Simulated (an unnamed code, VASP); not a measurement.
# PbI2: VASP beside the unnamed code, part 2 of 2

One calculation is typed for both programs; each brings its own data sets and cutoff. How far apart do they land?

VASP 6.6.1 and the unnamed code.

So far: Set-up; VASP: G0W0 gap, PBE.

## 3. The unnamed code: G0W0 gap, PBE

Level of this step: the unnamed code beside VASP: G0W0 on Kohn-Sham DFT, plane waves, PBE, G0W0 (unnamed code).

The unnamed code runs on its default PAW (the set named soft_2) files.

The same cell, functional and mesh now go to the unnamed code, which takes its cutoff from its data sets.

File input.yaml:

```yaml
crystal:
  lattice:
    - [4.555, 0.0, 0.0]
    - [-2.2775, 3.9447457142, 0.0]
    - [0.0, 0.0, 6.977]
  atoms:
    - { symbol: Pb, position: [0.0, 0.0, 0.0] }
    - { symbol: I, position: [0.3333333333, 0.6666666667, 0.265] }
    - { symbol: I, position: [0.6666666667, 0.3333333333, 0.735] }
hamiltonian:
  xc: pbe
  pseudopotentials: { kind: paw }
kpoints:
  mp_grid: { grid: [6, 6, 4] }
scf:
  occupations: { method: fixed }
gw:
  n_empty_bands: 273
  ecut_chi: 100.0
  qp_bands: [v2, c2]
  qp_kpoints: band_edges
  screening: { model: contour_deformation }
```

Started as:

```
> dft run input.yaml --threads 4 --pin off --max-ram 9216MiB --backend cpu --events-out ev --progress --plain --runs-dir out
```

Numbers of over 12 decimals in the logs are rounded to 6 here.

Log:

```text
Engine: dft, aarch64-unknown-linux-gnu
Pseudopotentials: kind: paw
Pseudopotential: Pb, paw, valence charge 14, recommended cutoff 420 eV (normal), Pb.paw
Pseudopotential: I, paw, valence charge 17, recommended cutoff 420 eV (normal), I.paw
Functional definition: PBE
  parameter kappa = 0.804
  parameter beta = 0.066725
  exchange = pbe_x(kappa = kappa, mu = beta*pi^2/3)
  correlation = pbe_c(beta = beta)
Crystal: 3 atoms, lattice volume = 125.365 Å³
Basis set: ecut = 420 eV, 2453 PW (Γ)
Bands: 29, of which v1, the nominal top of the filled ones, is band 24 counted from 1 (23 counted from 0)
Symmetry: 12 space group operations
Space group: P-3m1 (ITA 164), of the structure as read, at distance tolerance 5.0e-5 Å
k-points: 24 of 144
Non-local potential: Pb, projectors of the file, l = 0: 2, l = 1: 2, l = 2: 2, l = 3: 2
Non-local potential: I, projectors of the file, l = 0: 2, l = 1: 2, l = 2: 2, l = 3: 2
PAW form: soft (Blöchl's): semilocal exchange-correlation on the pseudo side does not see the compensation charge
PAW one-centre angular grid: Pb, 590 points (default); XC on 64 Gauss nodes
PAW one-centre angular grid: I, 590 points (default); XC on 64 Gauss nodes
Initial density: superposition of atomic densities (neutral atoms: chi_scale 0, normalization atom), corrected by the library's trained network
Initial wavefunctions: pseudopotential atomic-orbital guess
Functional: x = pbe(κ = 0.804, μ = 0.219515), c = pbe(β = 0.066725)
SCF iter   1: F=—  HF=-26934.182921 eV  |F-HF|=—  |Δ(HF+E_count)|=         —  Δρ=6.31e-4  dr2=3.49e-4  ethr=1.77e-3  ⟨swp⟩=5.2  Hψ=2602  notcnv=0  defer=62
preconditioner: auto → Resta (q_TF=auto, 2.325 Å⁻¹)  ε∞=2.7  [insulator: Δε(μ)=2.218 eV  Ē_g=13.445 eV  n_scr=22 (ndim 8)  ℏωp=17.5 eV  f_vac=0.121  ε∞_Penn≈2.7]
SCF iter   2: F=—  HF=-26934.181216 eV  |F-HF|=—  |Δ(HF+E_count)|=   1.70e-3  Δρ=4.25e-4  dr2=1.82e-4  ethr=7.28e-7  ⟨swp⟩=3.0  Hψ=1780  notcnv=0  defer=68
SCF iter   3: F=—  HF=-26934.181249 eV  |F-HF|=—  |Δ(HF+E_count)|=   3.29e-5  Δρ=2.68e-4  dr2=5.47e-5  ethr=3.79e-7  ⟨swp⟩=2.3  Hψ=1248  notcnv=0  defer=63
SCF iter   4: F=—  HF=-26934.181348 eV  |F-HF|=—  |Δ(HF+E_count)|=   9.95e-5  Δρ=6.28e-5  dr2=3.62e-6  ethr=1.14e-7  ⟨swp⟩=2.0  Hψ=1276  notcnv=0  defer=61
SCF iter   5: F=—  HF=-26934.181351 eV  |F-HF|=—  |Δ(HF+E_count)|=   2.54e-6  Δρ=4.32e-5  dr2=2.08e-6  ethr=7.54e-9  ⟨swp⟩=2.2  Hψ=900  notcnv=0  defer=64
SCF iter   6: F=—  HF=-26934.181350 eV  |F-HF|=—  |Δ(HF+E_count)|=   6.90e-7  Δρ=1.16e-5  dr2=1.06e-7  ethr=4.33e-9  ⟨swp⟩=2.0  Hψ=1248  notcnv=0  defer=66
SCF iter   7: F=-26934.181350 eV  HF=-26934.181350 eV  |F-HF|=5.13e-10  |Δ(HF+E_count)|=   4.38e-8  Δρ=1.04e-6  dr2=1.67e-9  ethr=2.08e-10  ⟨swp⟩=11.6  Hψ=3288  notcnv=0
SCF 1 converged in 7 iterations: F = -26934.181350 eV  dr2 = 1.67e-9
  greatest PAW one-centre occupation: 0.999 electrons in one spin orbital (limit 2), on the I atom at site 2 (counted from 0), in its partial waves of l = 2
NSCF: frozen V_eff on 24 k-points
G₀W₀ screening: q 1/24
G₀W₀ screening: q 2/24 (q-point 16)
G₀W₀ screening: q 3/24 (q-point 18)
G₀W₀ screening: q 4/24 (q-point 19)
G₀W₀ screening: q 5/24 (q-point 20)
G₀W₀ screening: q 6/24 (q-point 21)
G₀W₀ screening: q 7/24 (q-point 4)
G₀W₀ screening: q 8/24 (q-point 5)
G₀W₀ screening: q 9/24 (q-point 6)
G₀W₀ screening: q 10/24 (q-point 7)
G₀W₀ screening: q 11/24 (q-point 8)
G₀W₀ screening: q 12/24 (q-point 9)
G₀W₀ screening: q 13/24 (q-point 10)
G₀W₀ screening: q 14/24 (q-point 11)
G₀W₀ screening: q 15/24 (q-point 13)
G₀W₀ screening: q 16/24 (q-point 15)
G₀W₀ screening: q 17/24
G₀W₀ screening: q 18/24 (q-point 23)
G₀W₀ screening: q 19/24 (q-point 12)
G₀W₀ screening: q 20/24 (q-point 14)
G₀W₀ screening: q 21/24 (q-point 2)
G₀W₀ screening: q 22/24
G₀W₀ screening: q 23/24 (q-point 24)
G₀W₀ screening: q 24/24 (q-point 3)
G₀W₀ self-energy: k 1/19
G₀W₀ self-energy: k 2/19
G₀W₀ self-energy: k 3/19
G₀W₀ self-energy: k 4/19
G₀W₀ self-energy: k 5/19
G₀W₀ self-energy: k 6/19
G₀W₀ self-energy: k 7/19
G₀W₀ self-energy: k 8/19
G₀W₀ self-energy: k 9/19
G₀W₀ self-energy: k 10/19
G₀W₀ self-energy: k 11/19
G₀W₀ self-energy: k 12/19
G₀W₀ self-energy: k 13/19
G₀W₀ self-energy: k 14/19
G₀W₀ self-energy: k 15/19
G₀W₀ self-energy: k 16/19
G₀W₀ self-energy: k 17/19
G₀W₀ self-energy: k 18/19
G₀W₀ self-energy: k 19/19
SCF converged after 7 iterations
Free energy (F): -26934.181350 eV
Harris-Foulkes:  -26934.181350 eV  (|F-HF|=5.13e-10)
Internal energy: -26934.181350 eV  (E = F + TS)
E sigma→0 (E₀):  -26934.181350 eV
Fermi energy:    5.162575 eV
--- Per-component energies (eV) ---
  E_band       = -870.790297
  E_kinetic    = 664.331240
  E_local      = -5494.361085  (includes V_loc(G=0)·N_el)
  E_nonlocal   = 168.040391
  E_hartree    = 2671.607608
  E_xc         = -477.278409
  E_vxc        = -389.779130  (∫ρ·V_xc dr)
  E_paw        = -20034.835740  (= ΣΔE_a)
  E_vpaw       = -1162.238889  (= ΣTr[D̂ρ^β])
  E_aug_tail   = 0.000029  (compensation charges beyond the density's cutoff)
  E_ewald      = -4431.685384
  E_smearing   = -0.000000  (= −TS)
  E_closure    = -0.000000  (closes the sum)
  Σ components = -26934.181350   (vs F -26934.181350, Δ=0.00e0)
--- Band table (eV; the first three rows and the last of 24) ---
  k-point 0: bands = [... 20 lower, 4.1314, 4.2225, 4.2225, 4.4456, 7.6208, 8.5174, 8.5174, 11.5697, ... 1 higher]
  k-point 1: bands = [... 20 lower, 4.0422, 4.3332, 4.3332, 4.8959, 7.5014, 8.4220, 8.4220, 11.6840, ... 1 higher]
  k-point 2: bands = [... 20 lower, 3.9965, 4.4008, 4.4008, 5.1626, 7.3783, 8.3307, 8.3307, 11.5786, ... 1 higher]
  k-point 23: bands = [... 20 lower, 2.4819, 4.3862, 4.3862, 5.0775, 8.5341, 8.5341, 9.3304, 12.2156, ... 1 higher]
--- G₀W₀: contour deformation, 6 samples at zero and on the imaginary axis and 2 off it, 144 q-points, 273 empty bands' worth ---
  eigenvalues of the whole cell's RPA ε∞ on this k-mesh (on a slab, of 1 + 4πα/V) = 4.6167, 6.2634, 6.2634; static W/v taken at q = 0 is 0.173554
  bands read: the sum over 297 bands ends inside a degenerate multiplet in 2 slots, whose members it reads at an even weight; the widest, k=0: bands 297 to 298 (counted from 1) at 1/2 each
  gw.qp_kpoints: band_edges: 19 of 24 stored k-points solved, in 1 pass; an edge of the gap read off the rows below is read off those points alone
    valence top: of the k-points left out ik 9 came nearest to being solved in a further pass, in band 24 (counted from 1, as in the quasiparticle table): it holds the edge there only if its correction is more favourable than any solved in that band by at least 0.627 eV; those differ by 0.067 eV
    conduction bottom: of the k-points left out ik 12 came nearest to being solved in a further pass, in band 25 (counted from 1, as in the quasiparticle table): it holds the edge there only if its correction is more favourable than any solved in that band by at least 0.888 eV; those differ by 0.131 eV
    ik  band        ε_KS         Σx   Σc(E_QP)       V_xc       Z   E_QP_lin       E_QP  E_QP is
     0    23      4.2225   -17.3456     2.0288   -14.5222  0.7478     3.4137     3.4279  root
     0    24      4.4456   -17.2986     1.9294   -14.6333  0.7483     3.6979     3.7098  root
     0    25      7.6208    -7.5617    -3.3416   -11.1276  0.7944     7.8457     7.8450  root
     0    26      8.5174    -8.5287    -3.5048   -12.3744  0.7813     8.8601     8.8583  root
     1    23      4.3332   -17.3865     1.9725   -14.6294  0.7500     3.5352     3.5486  root
     1    24      4.8959   -17.1359     1.4066   -15.0392  0.7632     4.1973     4.2058  root
     1    25      7.5014    -7.5305    -3.3329   -11.0847  0.7966     7.7234     7.7228  root
     1    26      8.4220    -8.4150    -3.4591   -12.2054  0.7835     8.7549     8.7533  root
     2    23      4.4008   -17.4618     1.9502   -14.7289  0.7512     3.6051     3.6182  root
     2    24      5.1626   -17.2625     1.2448   -15.3454  0.7680     4.4830     4.4903  root
     2    25      7.3783    -7.4260    -3.3412   -10.9901  0.7987     7.6018     7.6012  root
     2    26      8.3307    -8.3058    -3.4191   -12.0477  0.7854     8.6549     8.6534  root
     3    23      4.5200   -17.4087     1.9243   -14.7285  0.7501     3.7519     3.7642  root
     3    24      4.9279   -17.3435     1.4560   -15.1848  0.7626     4.2164     4.2253  root
     3    25      7.9825    -7.8032    -3.4025   -11.4698  0.7915     8.2476     8.2466  root
     3    26      8.4194    -8.4657    -3.4453   -12.2209  0.7848     8.7306     8.7292  root
     4    23      4.2454   -17.3467     2.0481   -14.5076  0.7467     3.4402     3.4545  root
     4    24      4.8209   -17.0093     1.4546   -14.8448  0.7619     4.1017     4.1110  root
     4    25      8.1819    -8.2707    -3.4300   -11.9822  0.7866     8.4646     8.4634  root
     4    26      8.6204    -8.8553    -3.4584   -12.6438  0.7823     8.9522     8.9505  root
     5    23      4.2817   -17.3099     2.0098   -14.5078  0.7485     3.4754     3.4894  root
     5    24      4.9420   -16.9782     1.3460   -14.9403  0.7648     4.2418     4.2502  root
     5    25      8.0300    -8.2415    -3.3842   -11.8961  0.7897     8.3014     8.3003  root
     5    26      8.6614    -8.7680    -3.4864   -12.6077  0.7802     9.0166     9.0146  root
[...]
22    23      3.9973   -16.8677     2.0946   -13.9626  0.7434     3.1707     3.1868  root
    22    24      4.7849   -16.9284     1.4854   -14.7145  0.7615     4.0464     4.0564  root
    22    25      8.9917    -8.8305    -3.5518   -12.7348  0.7779     9.3462     9.3441  root
    22    26      8.9917    -8.8305    -3.5518   -12.7348  0.7779     9.3462     9.3441  root
    23    23      4.3862   -17.3720     1.9765   -14.6072  0.7494     3.5844     3.5981  root
    23    24      5.0775   -17.3726     1.3873   -15.2884  0.7647     4.3721     4.3805  root
    23    25      8.5341    -8.0662    -3.4352   -11.8027  0.7866     8.8367     8.8353  root
    23    26      8.5341    -8.0662    -3.4352   -11.8027  0.7866     8.8367     8.8353  root
```

Wall time 8.3 min (4 threads of Arm Neoverse V1, shared host); peak memory 1.2 GiB; 32 min of CPU time.

## 4. Differences

Known differences besides the potentials themselves: the two programs' PAW sets differ in cores and partial waves; the data sets hold 48 valence electrons in the unnamed code (default PAW (the set named soft_2) files) and 30 in VASP; the cutoff is 420 eV in the unnamed code and 300 eV in VASP; VASP leaves aspherical gradient terms in its spheres out (LASPH is not set), the unnamed code keeps them; the unnamed code integrates over frequency by contour deformation, VASP on a grid of NOMEGA points. Total energies have different zeros and are not compared.

Compared:

```tsv
quantity	unnamed code	VASP	difference
G0W0 gap on the mesh (eV)	3.12	3.75	-0.63
PBE gap under it (eV)	2.22	2.21	+0.01
```

VASP's log warns that its frequency grid doesn't suit quasiparticle energies on this mesh.

## 5. Further runs

Further runs change the set-up of one program: the unnamed code's method, potentials or start, or VASP's data sets, cutoff or form of LDA. The table gives the unnamed code less VASP for each quantity, since a change that brings one quantity closer may part another.

```tsv
run	G0W0 gap on the mesh (eV)	PBE gap under it (eV)
as above	-0.63	0.0067
The unnamed code's larger PAW set (cutoff 700 eV)	-0.65	0.0094
norm-conserving potentials (cutoff 952 eV)	-0.72	0.0044
```

Wall times of the further runs, in the table's order: the unnamed code 13 min and the unnamed code 9.6 min, on 4 threads of Arm Neoverse V1, shared host.

## 6. Outcome

```json
{
  "difference in G0W0 gap on the mesh (G0W0 gap, PBE)": "-0.63 eV"
}
```

**Reading.** The difference in G0W0 gap on the mesh is -0.63 eV (G0W0 gap, PBE), beyond the 0.15 eV picked in this series as the mark of a large difference. G0W0 gap, PBE, the unnamed code's larger PAW set (cutoff 700 eV): the difference in PBE gap under it goes from 0.0067 to 0.0094 eV. G0W0 gap, PBE, norm-conserving potentials (cutoff 952 eV): the difference in PBE gap under it goes from 0.0067 to 0.0044 eV. How closely two codes agree says nothing of how well the functional describes the real material.

## Correction: the frequency grid was too coarse

The run discussed here is from an earlier part, so its input isn't shown above.

One thing was left open. The log of VASP's G0W0 run says:

```text
 -----------------------------------------------------------------------------
|                                                                             |
|           W    W    AA    RRRRR   N    N  II  N    N   GGGG   !!!           |
|           W    W   A  A   R    R  NN   N  II  NN   N  G    G  !!!           |
|           W    W  A    A  R    R  N N  N  II  N N  N  G       !!!           |
|           W WW W  AAAAAA  RRRRR   N  N N  II  N  N N  G  GGG   !            |
|           WW  WW  A    A  R   R   N   NN  II  N   NN  G    G                |
|           W    W  A    A  R    R  N    N  II  N    N   GGGG   !!!           |
|                                                                             |
|     Automatic setting of frequency mesh for GW failed. Frequency mesh       |
|     properly not suitable for determining QP energies. Consider             |
|     increasing number of kpoints.                                           |
|                                                                             |
 -----------------------------------------------------------------------------
```

With NOMEGA = 48 and the range left to VASP, the grid reaches 254 eV, and near 10 eV its points lie 1.87 eV apart. Its first step, 1.96 eV, is too large beside a starting gap of 2.21 eV. The warning suggests more k points, but the grid itself can be refined on the same mesh. Unless CSHIFT is set, fewer frequencies also mean a wider broadening of the response, and a wide broadening shifts the quasiparticle levels.

The cure is more frequencies, with the end of the grid's dense part (OMEGAMAX) set by hand. CSHIFT is fixed as well, or the broadening would change with every grid. After a fresh ground state and empty bands, the GW step runs with these changes:

```diff
-NOMEGA = 48
+NOMEGA = 384
+MAXMEM = 1400
+OMEGAMAX = 30
+CSHIFT = 0.2
```

MAXMEM only caps each rank's memory. The series that tests it:

| run | NOMEGA | OMEGAMAX (eV) | CSHIFT (eV) | spacing near 10 eV (eV) | grid warning | gap (eV) |
| --- | --- | --- | --- | --- | --- | --- |
| first run | 48 | default | default | 1.87 | yes | 3.749 |
| the same again | 48 | default | default | 1.87 | yes | 3.749 |
| test | 192 | 30 | 0.4 | 0.30 | no | 3.033 |
| test | 192 | 30 | 0.2 | 0.30 | no | 3.018 |
| rerun | 384 | 30 | 0.2 | 0.15 | no | 3.019 |

Doubling the grid from 192 to 384 points moves the gap by 2 meV, and the warning is gone. Halving the broadening from 0.4 to 0.2 eV moves it by 16 meV. The rerun is thus converged in the frequency integration to about 0.02 eV. Differences are taken before rounding. The first run was on 8 MPI ranks of Intel Xeon 6975P-C (Granite Rapids), shared host. The new runs used another build of VASP 6.6.1, on 16 MPI ranks of AMD EPYC (Zen 4) in a virtual machine, shared host.

The quasiparticle gap on this mesh is 3.02 eV, not 3.75 eV: the first grid put it 0.73 eV (24 %) too high. The GW correction to the starting gap is +0.81 eV in place of +1.54 eV. Anything else that rests on VASP's first quasiparticle levels still carries the first grid's error. The reruns keep the bands, response cutoff and k mesh of the first, so they say nothing about convergence in those.

Beside the unnamed code, whose run is unchanged:

| quantity (eV) | unnamed code | VASP, first | VASP, rerun | difference, first | difference, rerun |
| --- | --- | --- | --- | --- | --- |
| G0W0 gap | 3.12 | 3.75 | 3.02 | -0.63 | +0.10 |

The two programs' G0W0 gaps were 0.63 eV apart, and now are 0.10 eV apart. Most of the first difference came from VASP's frequency grid.

[Lines on the potential files, build, host, timing and source positions are cut from VASP's logs without a mark.]

[Logs are printed without paths, hosts, clocks, repeated set-up lines and the standing remarks that a program may print on its own settings, such as how far it seeks lower states.]

[Hosts, paths, dates, database ids (printed as entryN), source tags and the programs' standing remarks are cut or masked in the printed files.]
